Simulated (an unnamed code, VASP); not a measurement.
# Ti2CO2 in two plane-wave programs, part 2 of 2

Aim: how closely do two programs agree when they are given the same cell, functional and k mesh? The structure shown is the end of the unnamed-code relaxation below.

VASP 6.6.1 and the unnamed code.

So far: The starting structure; the unnamed code: relaxation, PBE; VASP: single point, PBE, pair 1.

### Step 4. Side by side

Known differences besides the potentials themselves: the unnamed code cuts the interaction across the vacuum, VASP repeats the sheet with a dipole correction; the cutoff is 420 eV in the unnamed code and 520 eV in VASP. Total energies have different zeros and are not compared.

Both answers:

| quantity | unnamed code | VASP | difference |
| --- | --- | --- | --- |
| gap on the k mesh (eV) | 0.336 | 0.332 | +0.004 |

Forces (eV/Å; atoms numbered as in POSCAR):

| atom | unnamed code x, y, z | VASP x, y, z |
| --- | --- | --- |
| C1 | 0.000, 0.000, 0.000 | 0.000, 0.000, 0.000 |
| Ti2 | 0.000, 0.000, -0.002 | 0.000, 0.000, -0.036 |
| Ti3 | 0.000, 0.000, 0.002 | 0.000, 0.000, 0.036 |
| O4 | 0.000, 0.000, -0.004 | 0.000, 0.000, 0.049 |
| O5 | 0.000, 0.000, 0.004 | 0.000, 0.000, -0.049 |

The forces differ by 23 meV/Å r.m.s., where the r.m.s. force is 0.002 eV/Å in the unnamed code and 0.022 eV/Å in VASP: the atoms lie near their places of rest in the unnamed code, so a percentage would say little (all taken over all components). A gap on the mesh is an upper bound, since the band edges may lie between its points. With vacuum in the cell, a pressure given here is an average over mostly empty space and none of the material.

### Step 5. The unnamed code: relaxation, PBE

This run makes the geometry at which the two programs are then compared.

The structure compared here is the end of the unnamed-code relaxation.

input.yaml

```yaml
crystal:
  lattice:
    - [3.0289651533, 0.0, 0.0]
    - [-1.5144825766, 2.62316077, 0.0]
    - [0.0, 0.0, 32.6]
  atoms:
    - { symbol: C, position: [0.0, 0.0, 0.3067484663] }
    - { symbol: Ti, position: [0.3333333333, 0.6666666667, 0.3468488559] }
    - { symbol: Ti, position: [0.6666666667, 0.3333333333, 0.2666480766] }
    - { symbol: O, position: [0.6666666667, 0.3333333333, 0.3746676421] }
    - { symbol: O, position: [0.3333333333, 0.6666666667, 0.2388292904] }
  periodic: [true, true, false]
kpoints:
  mp_grid: { grid: [18, 18, 1] }
hamiltonian:
  xc: pbe
  pseudopotentials: { kind: paw, paw: { folder: soft_1 } }
scf:
  occupations: { method: fixed }
output:
  forces: true
  stress: true
  eigenvalues: true
relax:
  adjacent_minimum: "off"
  f_tol: 0.001
  max_steps: 60
  cell: { stress_2d_tol: 0.002 }
```

The run is started by

```
$ dft run input.yaml --threads 4 --pin off --max-ram 16384MiB --backend cpu --events-out ev --progress --plain --runs-dir out
```

Some long numbers in the logs are rounded to 6 decimals here.

The program printed:

```text
[...]
Crystal: 5 atoms, lattice volume = 259.022 Å³
Basis set: ecut = 420 eV, 4993 PW (Γ), exchange–correlation on 48×48×450 points (8 copies of the dense FFT grid, shifted against one another)
Bands: 25, of which v1, the nominal top of the filled ones, is band 20 counted from 1 (19 counted from 0)
Symmetry: 12 space group operations
[...]
k-points: 37 of 324
[...]
cell:  # Å, volume = 259.0490 Å³
    - [3.029122, -2.8869084006544395e-11, 0]
    - [-1.514561, 2.623297, 0]
    - [0, 0, 32.6]
  atoms:
    - { symbol: C, position: [0, 0, 0.30674846626] }
    - { symbol: Ti, position: [0.333333, 0.666667, 0.346841] }
    - { symbol: Ti, position: [0.666667, 0.333333, 0.266656] }
    - { symbol: O, position: [0.666667, 0.333333, 0.374651] }
    - { symbol: O, position: [0.333333, 0.666667, 0.238846] }
[key lines of the parts left out:]
SCF converged after 7 iterations
Free energy (F): -6390.430158 eV
Fermi energy:    -5.791779 eV
P = ½ c Tr σ = -0.0006 N/m
```

The job ended after 27 s (4 threads of Arm Neoverse V1, shared host; peak memory 0.71 GiB).

### Step 6. VASP: single point, PBE, pair 2

The same cell, functional and mesh now go to VASP, with its own data sets.

INCAR

```
SYSTEM = Ti2CO2
PREC = Accurate
ENCUT = 520
EDIFF = 1E-06
NELM = 120
ISMEAR = 0
SIGMA = 0.01
LREAL = .FALSE.
ALGO = Normal
GGA = PE
NBANDS = 26
LASPH = .TRUE.
LORBIT = 11
LWAVE = .FALSE.
LCHARG = .FALSE.
ISIF = 2
LDIPOL = .TRUE.
IDIPOL = 3
DIPOL = 0.5 0.5 0.307
LVHAR = .TRUE.
GGA_COMPAT = .FALSE.
EFERMI = MIDGAP
NELMDL = -8
KPAR = 2
```

POSCAR

```
Ti2CO2
1.0
    3.0291224713      0.0000000000      0.0000000000
   -1.5145612356      2.6232970113      0.0000000000
    0.0000000000      0.0000000000     32.6000000000
C Ti O
1 2 2
Direct
    0.0000000000      0.0000000000      0.3067484663
    0.3333333333      0.6666666667      0.3468405679
    0.6666666667      0.3333333333      0.2666563646
    0.6666666667      0.3333333333      0.3746509160
    0.3333333333      0.6666666667      0.2388460165
```

KPOINTS

```
Automatic mesh
0
Gamma
18 18 1
0 0 0
```

PAW data sets: C, Ti_sv and O (PBE family, release 64).

The run is started by

```
$ mpirun -np 2 vasp_std
```

The program printed:

```text
[... set-up lines as in an earlier step ...]
 entering main loop
       N       E                     dE             d eps       ncg     rms          rms(c)
DAV:   1     0.456329912949E+03    0.45633E+03   -0.20244E+04  2308   0.133E+03
DAV:   2     0.161953184918E+02   -0.44013E+03   -0.43195E+03  2514   0.394E+02
DAV:   3    -0.528948146356E+02   -0.69090E+02   -0.68142E+02  2784   0.155E+02
DAV:   4    -0.591037775836E+02   -0.62090E+01   -0.62011E+01  3108   0.432E+01
[...]
DAV:  26    -0.450425328400E+02   -0.11965E-05   -0.55205E-08   974   0.129E-03    0.184E-04
DAV:  27    -0.450425339381E+02   -0.10980E-05   -0.49128E-08   992   0.109E-03    0.997E-05
DAV:  28    -0.450425342805E+02   -0.34241E-06   -0.17149E-08   968   0.712E-04
   1 F= -.45042534E+02 E0= -.45042534E+02  d E =-.720355-121
```

Parts of OUTCAR (step 6):

```text
  Total        0.2327783      0.2327783      0.0858585      0.0000000      0.0000000     -0.0000000
  in kB        1.4396973      1.4396973      0.5310216      0.0000000      0.0000000     -0.0000000
  external PRESSURE =       1.1368054 kB  Pullay stress =       0.0000000 kB

 POSITION                                       TOTAL-FORCE (eV/Angst)
 -----------------------------------------------------------------------------------
      0.00000      0.00000     10.00000         0.000000     -0.000000      0.000000
     -0.00000      1.74886     11.30700        -0.000000     -0.000000     -0.033436
      1.51456      0.87443      8.69300         0.000000      0.000000      0.033436
      1.51456      0.87443     12.21362         0.000000     -0.000000      0.051943
     -0.00000      1.74886      7.78638        -0.000000      0.000000     -0.051943
 -----------------------------------------------------------------------------------
    total drift:                               -0.000000     -0.000000      0.000381

  FREE ENERGIE OF THE ION-ELECTRON SYSTEM (eV)
  ---------------------------------------------------
  free  energy   TOTEN  =       -45.0425342805 eV

  energy  without entropy=      -45.0425342805  energy(sigma->0) =      -45.04253428

[... 3 further parts left out ...]
[key lines of the parts left out:]
E-fermi :  -2.9473
```

The run ends at a pressure of 0.11 GPa, with forces up to 0.052 eV/Å.

### Step 7. Differences

What differs besides the data sets and the points named for the pairs above, as far as they apply: fixed occupations in the unnamed code, narrow Gaussian smearing in VASP. Total energies have different zeros and are not compared.

Compared:

| quantity | unnamed code | VASP | difference |
| --- | --- | --- | --- |
| gap on the k mesh (eV) | 0.332 | 0.328 | +0.003 |

Forces (eV/Å; atoms numbered as in POSCAR):

| atom | unnamed code x, y, z | VASP x, y, z |
| --- | --- | --- |
| C1 | 0.000, 0.000, 0.000 | 0.000, 0.000, 0.000 |
| Ti2 | 0.000, 0.000, 0.000 | 0.000, 0.000, -0.033 |
| Ti3 | 0.000, 0.000, 0.000 | 0.000, 0.000, 0.033 |
| O4 | 0.000, 0.000, 0.000 | 0.000, 0.000, 0.052 |
| O5 | 0.000, 0.000, 0.000 | 0.000, 0.000, -0.052 |

The forces differ by 23 meV/Å r.m.s., where the r.m.s. force is 0.000 eV/Å in the unnamed code and 0.023 eV/Å in VASP: the atoms lie near their places of rest in the unnamed code, so a percentage would say little (all taken over all components). A gap on the mesh is an upper bound, since the band edges may lie between its points. With vacuum in the cell, a pressure given here is an average over mostly empty space and none of the material.

### Step 8. Outcome

| Property | Result |
| --- | --- |
| r.m.s. force difference (single point, PBE, pair 1) | 23 meV/Å |
| r.m.s. force difference (single point, PBE, pair 2) | 23 meV/Å |

What this shows: The r.m.s. force difference is 23 meV/Å (single point, PBE, pair 1), beyond the 12 meV/Å picked in this series as the mark of a large difference. What causes the difference of the single point, PBE, pair 1 pair stays open here. What causes the difference of the single point, PBE, pair 2 pair stays open here. VASP runs on this material, other cells of it included, that failed, so that no pair exists: zone-centre phonons, PBE (timeout). How closely two codes agree says nothing of how well the functional describes the real material.

[Lines on the potential files, build, host, timing and source positions are cut from VASP's logs without a mark.]

[Logs are printed without paths, hosts, clocks, repeated set-up lines and the standing remarks that a program may print on its own settings, such as how far it seeks lower states.]

[Hosts, paths, dates, database ids (printed as entryN), source tags and the programs' standing remarks are cut or masked in the printed files.]
